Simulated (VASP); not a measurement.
# HfTeSe5 (P4/mmm) in VASP: notebook

Runs on HfTeSe5. Level: PBE. Tasks: relaxation of cell and atoms.

All numbers are computed with VASP 6.6.1; they aren't measurements. Logs are shortened: lines on timing, memory, paths and dates and some standing lists are left out, and cuts for length are marked.

**1. The crystal as given**

It takes space group P4/mmm (No. 123, tetragonal). The conventional cell has a = 4.092 Å, b = 4.092 Å, c = 11.374 Å, α = 90.00°, β = 90.00°, γ = 90.00°. Around Hf (site symmetry 4/mmm) lie 8 Se at 2.76 Å. Te (site symmetry 4/mmm) is surrounded by 4 Se at 2.89 Å. Se (site symmetry 2mm) has 2 Hf at 2.76 Å and 4 Se at 2.89 Å as nearest neighbours. Se (site symmetry 4/mmm) has 4 Te at 2.89 Å as nearest neighbours.

The cell was built by a generator and needn't be a form met in nature.

**2. Relaxation of cell and atoms, PBE**

Contents of INCAR:

```
SYSTEM = HfTeSe5
PREC = Accurate ; ENCUT = 520
EDIFF = 1E-6 ; ISMEAR = 0
SIGMA = 0.1 ; LREAL = .False.
LASPH = .True. ; NELM = 120
ALGO = Normal ; ISIF = 3
LWAVE = .False. ; LCHARG = .False.
GGA = PE ; IBRION = 2
NSW = 90 ; EDIFFG = -0.01
KPAR = 4
```

Contents of KPOINTS:

```
regular mesh
0
Gamma
  8 8 4
  0 0 0
```

Contents of POSCAR:

```
HfTeSe5
1.0
    4.0920000000      0.0000000000      0.0000000000
    0.0000000000      4.0920000000      0.0000000000
    0.0000000000      0.0000000000     11.3740000000
Hf Te Se
1 1 5
Direct
    0.0000000000      0.0000000000      0.5000000000
    0.5000000000      0.5000000000      0.0000000000
    0.0000000000      0.5000000000      0.3374362600
    0.0000000000      0.5000000000      0.6625637400
    0.5000000000      0.0000000000      0.3374362600
    0.5000000000      0.0000000000      0.6625637400
    0.0000000000      0.0000000000      0.0000000000
```

Potentials or basis: VASP PAW PBE potentials, release 64 (Hf_pv, Te, Se).

The run is started by

```
> cat potpaw_PBE.64/Hf_pv/POTCAR potpaw_PBE.64/Te/POTCAR potpaw_PBE.64/Se/POTCAR > POTCAR
> mpirun -np 4 vasp_std > vasp.out
```

OUTCAR:

```text
SYSTEM = HfTeSe5
   PREC = Accurate
   ENCUT = 520
   EDIFF = 1E-6
   ISMEAR = 0
   LREAL = .False.
   LASPH = .True.
   NELM = 120
   ISIF = 3
   GGA = PE
   IBRION = 2
   NSW = 90
   EDIFFG = -0.01

 ion  position               nearest neighbor table
   1  0.000  0.000  0.500-   3 2.76   4 2.76   5 2.76   6 2.76   3 2.76   4 2.76   5 2.76   6 2.76

   2  0.500  0.500  0.000-   7 2.89   7 2.89   7 2.89   7 2.89
   3  0.000  0.500  0.337-   1 2.76   1 2.76
   4  0.000  0.500  0.663-   1 2.76   1 2.76
   5  0.500  0.000  0.337-   1 2.76   1 2.76
   6  0.500  0.000  0.663-   1 2.76   1 2.76
   7  0.000  0.000  0.000-   2 2.89   2 2.89   2 2.89   2 2.89

  LATTYP: Found a simple tetragonal cell.
 ALAT       =     4.0920000000
 C/A-ratio  =     2.7795698925

  Lattice vectors:

 A1 = (   4.0920000000,   0.0000000000,   0.0000000000)
 A2 = (   0.0000000000,   4.0920000000,   0.0000000000)
 A3 = (   0.0000000000,   0.0000000000,  11.3740000000)

Analysis of symmetry for initial positions (statically):
=====================================================================
 Subroutine PRICEL returns:
 Original cell was already a primitive cell.

 Routine SETGRP: Setting up the symmetry group for a
 simple tetragonal supercell.

 Subroutine GETGRP returns: Found 16 space group operations
 (whereof 16 operations were pure point group operations)
 out of a pool of 16 trial point group operations.

The static configuration has the point symmetry D_4h.

Analysis of symmetry for dynamics (positions and initial velocities):
=====================================================================
 Subroutine PRICEL returns:
 Original cell was already a primitive cell.

 Routine SETGRP: Setting up the symmetry group for a
 simple tetragonal supercell.

 Subroutine GETGRP returns: Found 16 space group operations
 (whereof 16 operations were pure point group operations)
 out of a pool of 16 trial point group operations.

The dynamic configuration has the point symmetry D_4h.

 Subroutine INISYM returns: Found 16 space group operations
 (whereof 16 operations are pure point group operations),
 and found     1 'primitive' translations

----------------------------------------------------------------------------------------

                                     Primitive cell

  volume of cell :     190.4515

  direct lattice vectors                    reciprocal lattice vectors
     4.092000000  0.000000000  0.000000000     0.244379277  0.000000000  0.000000000
     0.000000000  4.092000000  0.000000000     0.000000000  0.244379277  0.000000000
     0.000000000  0.000000000 11.374000000     0.000000000  0.000000000  0.087919817

  length of vectors
     4.092000000  4.092000000 11.374000000     0.244379277  0.244379277  0.087919817

  position of ions in fractional coordinates (direct lattice)
     0.000000000  0.000000000  0.500000000
     0.500000000  0.500000000  0.000000000
     0.000000000  0.500000000  0.337436260
     0.000000000  0.500000000  0.662563740
     0.500000000  0.000000000  0.337436260
     0.500000000  0.000000000  0.662563740
     0.000000000  0.000000000  0.000000000

  ion indices of the primitive-cell ions
   primitive index   ion index
                 1           1
                 2           2
                 3           3
                 4           4
                 5           5
                 6           6
                 7           7

----------------------------------------------------------------------------------------

 KPOINTS: regular mesh

Automatic generation of k-mesh.
 Grid dimensions read from file:
 generate k-points for:    8    8    4

 Generating k-lattice:

  Cartesian coordinates                     Fractional coordinates (reciprocal lattice)
     0.030547410  0.000000000  0.000000000     0.125000000  0.000000000  0.000000000
     0.000000000  0.030547410  0.000000000     0.000000000  0.125000000  0.000000000
     0.000000000  0.000000000  0.021979954     0.000000000  0.000000000  0.250000000

  Length of vectors
     0.030547410  0.030547410  0.021979954

  Shift w.r.t. Gamma in fractional coordinates (k-lattice)
     0.000000000  0.000000000  0.000000000

 Subroutine IBZKPT returns following result:
 ===========================================

 Found     45 irreducible k-points:

 Following reciprocal coordinates:
            Coordinates               Weight
  0.000000  0.000000  0.000000      1.000000
  0.125000  0.000000  0.000000      4.000000
  0.250000  0.000000  0.000000      4.000000
  0.375000  0.000000  0.000000      4.000000
  0.500000  0.000000  0.000000      2.000000
  0.125000  0.125000  0.000000      4.000000
[... 16 lines left out ...]
  0.375000  0.125000  0.250000     16.000000
  0.500000  0.125000  0.250000      8.000000
 [... further k-points ...]
   k-points           NKPTS =     45   k-points in BZ     NKDIM =     45   number of bands    NBANDS=     27
   number of dos      NEDOS =    301   number of ions     NIONS =      7
   total plane-waves  NPLWV =  81000
   dimension x,y,z NGX =    30 NGY =   30 NGZ =   90
   dimension x,y,z NGXF=    60 NGYF=   60 NGZF=  180
   ions per type =               1   1   5
   NGX,Y,Z   is equivalent  to a cutoff of  12.19, 12.19, 13.15 a.u.
   NGXF,Y,Z  is equivalent  to a cutoff of  24.38, 24.38, 26.31 a.u.
 SYSTEM =  HfTeSe5
   PREC   = accura    normal or accurate (medium, high low for compatibility)
   ISTART =      0    job   : 0-new  1-cont  2-samecut
   ICHARG =      2    charge: 1-file 2-atom 10-const
   ISPIN  =      1    spin polarized calculation?
   LNONCOLLINEAR =      F non collinear calculations
   LSORBIT =      F    spin-orbit coupling
   LASPH  =      T    aspherical Exc in radial PAW
   ENCUT  =  520.0 eV  38.22 Ry    6.18 a.u.   7.61  7.61 21.15*2*pi/ulx,y,z
   NELM   =    120;   NELMIN=  2; NELMDL= -5     # of ELM steps
   EDIFF  = 0.1E-05   stopping-criterion for ELM
   LREAL  =      F    real-space projection
   EDIFFG = -.1E-01   stopping-criterion for IOM
   NSW    =     90    number of steps for IOM
   IBRION =      2    ionic relax: 0-MD 1-quasi-New 2-CG
   NFREE  =      1    steps in history (QN), initial steepest desc. (CG)
   ISIF   =      3    stress and relaxation
   ISYM   =      2    0-nonsym 1-usesym 2-fastsym
   POTIM  = 0.5000    time-step for ionic-motion
   TEBEG  =    0.0;   TEEND  =   0.0 temperature during run
   PSTRESS=    0.0 pullay stress
   NELECT =      46.0000    total number of electrons
   NUPDOWN=      -1.0000    fix difference up-down
   EMIN   =  10.00;   EMAX   =-10.00  energy-range for DOS
   EFERMI =   0.00;   METHOD = LEGACY
   ISMEAR =     0;   SIGMA  =   0.10  broadening in eV -4-tet -1-fermi 0-gaus
   EFERMI_NEDOS =   21; number of points for ismear=-14 and -15
   IALGO  =     38    algorithm
   IMIX   =      4    mixing-type and parameters
     AMIX     =   0.40;   BMIX     =  1.00
     AMIX_MAG =   1.60;   BMIX_MAG =  1.00
  volume/ion in A,a.u.               =      27.21       183.60
  Fermi-wavevector in a.u.,A,eV,Ry     =   1.019528  1.926629 14.142412  1.039438
  Thomas-Fermi vector in A             =   2.153047
   LORBIT       =      0    0 simple, 1 ext, 2 COOP (PROOUT), +10 PAW based schemes
   GGA     = PE    functional components
   LHFCALC =     F    Hartree Fock is set to
   AEXX    =    0.0000 exact exchange contribution
   IVDW    =     0    specifies the selected vdW correction
   LEPSILON=     F    determine dielectric tensor
   LRPA    =     F    only Hartree local field effects (RPA)
 conjugate gradient relaxation of ions
 non-spin polarized calculation
 Gauss-broadening in eV      SIGMA  =   0.10
  energy-cutoff  :      520.00
  volume of cell :      190.45
 maximum number of plane-waves:      5165
   NGX = 15   NGY = 15   NGZ = 43

--------------------------------------- Ionic step        1  -------------------------------------------

 number of electron      46.0000009 magnetization

 Free energy of the ion-electron system (eV)
  ---------------------------------------------------
  ext. energy  EPLUGINS =         0.00000000
  ---------------------------------------------------
  free energy    TOTEN  =       -32.75898725 eV

  energy without entropy =      -32.73542027  energy(sigma->0) =      -32.74720376

------------------------ aborting loop because EDIFF is reached ----------------------------------------

  FORCE on cell =-STRESS in cart. coord.  units (eV):
  Direction    XX          YY          ZZ          XY          YZ          ZX
  --------------------------------------------------------------------------------------
  -------------------------------------------------------------------------------------
  Total        0.3004063      0.3004063      1.1327220      0.0000000      0.0000000      0.0000000
  in kB        2.5271740      2.5271740      9.5290466      0.0000000      0.0000000      0.0000000
  external PRESSURE =       4.8611315 kB  Pullay stress =       0.0000000 kB
[... 104 lines left out ...]
  FREE ENERGIE OF THE ION-ELECTRON SYSTEM (eV)
  ---------------------------------------------------
  free  energy   TOTEN  =       -32.7636120557 eV

  energy  without entropy=      -32.7402703765  energy(sigma->0) =      -32.75194122

[... ionic steps 4 to 19 ...]

--------------------------------------- Ionic step       20  -------------------------------------------

 number of electron      46.0000008 magnetization

------------------------ aborting loop because EDIFF is reached ----------------------------------------
[... 77 lines left out ...]
--------------------------------------- Ionic step       22  -------------------------------------------

 number of electron      46.0000008 magnetization

 Free energy of the ion-electron system (eV)
  ---------------------------------------------------
  ext. energy  EPLUGINS =         0.00000000
  ---------------------------------------------------
  free energy    TOTEN  =       -32.77250984 eV

  energy without entropy =      -32.75017079  energy(sigma->0) =      -32.76134032

 E-fermi :   3.2244     XC(G=0):  -8.9061

 val. band max:        3.2185796099   @ k =   0.3750   0.1250   0.0000
 cond. band min:       3.2299912912   @ k =   0.3750   0.1250   0.2500
 fundamental gap:      0.0114116813
 Fermi energy:         3.2244062566

 k-point     1 :       0.0000    0.0000    0.0000
  band No.  band energies     occupation
      1     -28.5354      2.00000
      2     -28.5354      2.00000
      3     -28.5057      2.00000
      4     -11.8072      2.00000
      5     -11.2880      2.00000
      6     -10.6649      2.00000
[... 709 lines left out ...]
     26       3.7925      0.00000
     27       4.2980      0.00000

 [... further k-points ...]

------------------------ aborting loop because EDIFF is reached ----------------------------------------

  FORCE on cell =-STRESS in cart. coord.  units (eV):
  Direction    XX          YY          ZZ          XY          YZ          ZX
  --------------------------------------------------------------------------------------
  -------------------------------------------------------------------------------------
  Total       -0.0460496     -0.0460496     -0.0395657      0.0000000     -0.0000000     -0.0000000
  in kB       -0.3698455     -0.3698455     -0.3177709      0.0000000     -0.0000000     -0.0000000
  external PRESSURE =      -0.3524873 kB  Pullay stress =       0.0000000 kB
[... 22 lines left out ...]
  FREE ENERGIE OF THE ION-ELECTRON SYSTEM (eV)
  ---------------------------------------------------
  free  energy   TOTEN  =       -32.7725098429 eV

  energy  without entropy=      -32.7501707935  energy(sigma->0) =      -32.76134032

 reached required accuracy - stopping structural energy minimisation
```

Wall time 9.6 min (4 MPI ranks of Intel Xeon Platinum 8488C (Sapphire Rapids), shared host); peak memory 0.45 GiB.

Results:

| Quantity | Value |
| --- | --- |
| Free energy | -32.7725 eV |
| Relaxed volume | 28.50 Å³/atom |
| Relaxed cell | a = 4.092 Å, b = 4.092 Å, c = 11.914 Å, α = 90.00°, β = 90.00°, γ = 90.00° |
| Space group after relaxing (to 0.05 Å) | P4/mmm (No. 123) |
| Energy gained by relaxing | 1.9 meV/atom |
| Ionic steps | 22 |
| Pressure after relaxing | 0.0 GPa |
| Largest force after relaxing | 0.008 eV/Å |

Forces on the atoms (eV/Å):
```
Hf   0.000  0.000  0.000
Te   0.000  0.000  0.000
Se   0.000  0.000  0.008
Se   0.000  0.000 -0.008
Se   0.000  0.000  0.008
Se   0.000  0.000 -0.008
Se   0.000  0.000  0.000
```

The path:
```tsv
step	energy change (eV)	largest force (eV/Å)	pressure (GPa)	volume (Å³)
1	0.0000	0.0858	0.49	190.45
2	-0.0044	0.0495	-0.26	192.73
3	-0.0046	0.0239	-0.14	192.31
4	-0.0061	0.0379	-0.01	192.13
5	-0.0062	0.0437	0.04	192.06
6	-0.0066	0.0400	0.06	192.23
7	-0.0078	0.0277	0.09	192.73
8	-0.0096	0.0036	0.17	193.73
9	-0.0111	0.0466	0.35	195.73
10	-0.0113	0.0444	0.33	195.90
11	-0.0118	0.0372	0.28	196.40
12	-0.0126	0.0243	0.13	197.39
13	-0.0131	0.0020	-0.11	199.40
14	-0.0131	0.0030	-0.09	199.07
15	-0.0130	0.0136	0.02	198.23
16	-0.0131	0.0067	-0.01	198.72
17	-0.0131	0.0041	-0.05	198.95
18	-0.0132	0.0025	-0.05	199.03
19	-0.0134	0.0028	-0.04	199.26
20	-0.0135	0.0138	-0.02	199.73
21	-0.0135	0.0115	-0.03	199.64
22	-0.0135	0.0076	-0.04	199.49
```

Final structure:
```cif
data_structure
_symmetry_space_group_name_H-M 'P 1'
_symmetry_Int_Tables_number 1
_cell_length_a 4.0919
_cell_length_b 4.0919
_cell_length_c 11.9142
_cell_angle_alpha 90.000
_cell_angle_beta 90.000
_cell_angle_gamma 90.000
_cell_volume 199.49
loop_
_atom_site_label
_atom_site_type_symbol
_atom_site_fract_x
_atom_site_fract_y
_atom_site_fract_z
_atom_site_occupancy
Hf1 Hf 0.00000 0.00000 0.50000 1
Te1 Te 0.50000 0.50000 0.00000 1
Se1 Se 0.00000 0.50000 0.34340 1
Se2 Se 0.00000 0.50000 0.65660 1
Se3 Se 0.50000 0.00000 0.34340 1
Se4 Se 0.50000 0.00000 0.65660 1
Se5 Se 0.00000 0.00000 0.00000 1
```

Levels at points of the mesh, in eV from the Fermi level:
```tsv
k point	band 21	band 22	band 23	band 24	band 25	band 26
(0.00, 0.00, 0.00)	-0.01	0.74	0.74	0.97	1.50	1.56
(0.50, 0.00, 0.00)	-1.80	-1.72	-1.25	-1.10	-0.91	-0.86
(0.50, 0.50, 0.00)	-0.73	0.42	0.50	1.94	2.64	3.08
(0.00, 0.00, 0.50)	-0.01	0.75	0.75	0.99	1.50	1.56
(0.50, 0.00, 0.50)	-1.74	-1.69	-1.65	-1.15	-0.86	-0.86
(0.50, 0.50, 0.50)	-0.78	0.42	0.58	1.95	2.64	3.08
```

Caveat: the bands computed are all filled at some k points, so no gap is given; this functional lacks dispersion, which binds the layers, so the pressure and a relaxed spacing across them are unreliable.

**3. Relaxation of cell and atoms, PBE**

This run uses another cell than the first one, of 28.50 Å³/atom, 1.047 times its volume.

Contents of INCAR:

```
SYSTEM = HfTeSe5
PREC = Accurate ; ENCUT = 520
EDIFF = 1E-7 ; ISMEAR = 0
SIGMA = 0.1 ; LREAL = .False.
LASPH = .True. ; NELM = 120
ALGO = Normal ; ISIF = 3
LWAVE = .False. ; LCHARG = .False.
GGA = PE ; IBRION = 2
NSW = 60 ; EDIFFG = -0.005
POTIM = 0.3 ; KPAR = 4
```

KPOINTS is that of step 2.

Contents of POSCAR:

```
HfTeSe5                                 
1.0
    4.0919074426      0.0000000000      0.0000000000
    0.0000000000      4.0919074426      0.0000000000
    0.0000000000      0.0000000000     11.9141774866
  Hf              Te              Se            
     1     1     5
Direct
     0.0000000000000000    0.0000000000000000    0.5000000000000000
     0.5000000000000000    0.5000000000000000    0.0000000000000000
     0.0000000000000000    0.5000000000000000    0.3434022176519277
     0.0000000000000000    0.5000000000000000    0.6565977823480722
     0.5000000000000000    0.0000000000000000    0.3434022176519277
     0.5000000000000000    0.0000000000000000    0.6565977823480722
     0.0000000000000000    0.0000000000000000    0.0000000000000000
```

Potentials or basis: VASP PAW PBE potentials, release 64 (Hf_pv, Te, Se).

The run is started by

```
> cat potpaw_PBE.64/Hf_pv/POTCAR potpaw_PBE.64/Te/POTCAR potpaw_PBE.64/Se/POTCAR > POTCAR
> mpirun -np 4 vasp_std > vasp.out
```

Run time: 75 s. Hardware: 4 MPI ranks of Intel Xeon Platinum 8488C (Sapphire Rapids), shared host; peak memory 0.44 GiB.

It converged, with:

| Item | Value |
| --- | --- |
| Free energy | -32.7731 eV |
| Relaxed volume | 28.49 Å³/atom |
| Relaxed cell | a = 4.091 Å, b = 4.091 Å, c = 11.913 Å, α = 90.00°, β = 90.00°, γ = 90.00° |
| Space group after relaxing (to 0.05 Å) | P4/mmm (No. 123) |
| Energy gained by relaxing | 0.0 meV/atom |
| Ionic steps | 2 |
| Pressure after relaxing | 0.0 GPa |
| Largest force after relaxing | 0.004 eV/Å |

Forces on the atoms (eV/Å):
```
Hf   0.000  0.000  0.000
Te   0.000  0.000  0.000
Se   0.000  0.000  0.004
Se   0.000  0.000 -0.004
Se   0.000  0.000  0.004
Se   0.000  0.000 -0.004
Se   0.000  0.000  0.000
```

Final structure:
```cif
data_structure
_symmetry_space_group_name_H-M 'P 1'
_symmetry_Int_Tables_number 1
_cell_length_a 4.0912
_cell_length_b 4.0912
_cell_length_c 11.9133
_cell_angle_alpha 90.000
_cell_angle_beta 90.000
_cell_angle_gamma 90.000
_cell_volume 199.40
loop_
_atom_site_label
_atom_site_type_symbol
_atom_site_fract_x
_atom_site_fract_y
_atom_site_fract_z
_atom_site_occupancy
Hf1 Hf 0.00000 0.00000 0.50000 1
Te1 Te 0.50000 0.50000 0.00000 1
Se1 Se 0.00000 0.50000 0.34342 1
Se2 Se 0.00000 0.50000 0.65658 1
Se3 Se 0.50000 0.00000 0.34342 1
Se4 Se 0.50000 0.00000 0.65658 1
Se5 Se 0.00000 0.00000 0.00000 1
```

Levels at points of the mesh, in eV from the Fermi level:
```tsv
k point	band 19	band 20	band 21	band 22	band 23	band 24	band 25	band 26	band 27
(0.00, 0.00, 0.00)	-2.49	-0.10	-0.01	0.74	0.74	0.97	1.50	1.56	1.56
(0.50, 0.00, 0.00)	-1.97	-1.90	-1.81	-1.72	-1.25	-1.10	-0.91	-0.86	-0.82
(0.50, 0.50, 0.00)	-2.49	-1.28	-0.73	0.42	0.50	1.94	2.64	3.08	3.21
(0.00, 0.00, 0.50)	-2.70	-0.05	-0.01	0.75	0.75	1.00	1.50	1.56	1.56
(0.50, 0.00, 0.50)	-1.91	-1.81	-1.74	-1.69	-1.65	-1.15	-0.86	-0.86	-0.81
(0.50, 0.50, 0.50)	-2.47	-1.30	-0.78	0.42	0.58	1.95	2.64	3.08	3.21
```

Caveat: the bands computed are all filled at some k points, so no gap is given; this functional lacks dispersion, which binds the layers, so the pressure and a relaxed spacing across them are unreliable. Spin-orbit coupling is left out, which matters for the levels of Hf, Te.

Follow-up:

There is a warning in the output of the VASP runs behind these results:

```
Your highest band is occupied at some k-points! Unless you are
performing a calculation for an insulator or semiconductor, without
unoccupied bands, you have included TOO FEW BANDS!! Please increase
the parameter NBANDS in file INCAR to ensure that the highest band
is unoccupied at all k-points. It is always recommended to include
a few unoccupied bands to accelerate the convergence of
molecular-dynamics runs (even for insulators or semiconductors),
since the presence of unoccupied bands improves wavefunction
prediction and helps to suppress 'band-crossings'.
```

With so few bands the highest one wasn't always empty. A run without an empty band can't tell whether further states should be occupied, and if they should, its results are off.

Each run in the table below was done again with the change shown and all else as before. The warning no longer appears.

| run | change | quantity | first run | second run |
| --- | --- | --- | --- | --- |
| HfTeSe5, PBE, 8×8×4 mesh, input cell of 27.21 Å³ per atom | NBANDS default → 38 | relaxed volume per atom (Å³) | 28.50 | 28.62 |
| HfTeSe5, PBE, 8×8×4 mesh, input cell of 28.50 Å³ per atom | NBANDS default → 38 | relaxed volume per atom (Å³) | 28.49 | 28.49 |

The values in the table hardly move, which could only be known by checking.

All runs used VASP 6.6.1, the later ones in a build with local bug fixes. The second runs took 220 s to 27 min each on one core of an Intel Xeon, on a shared host.
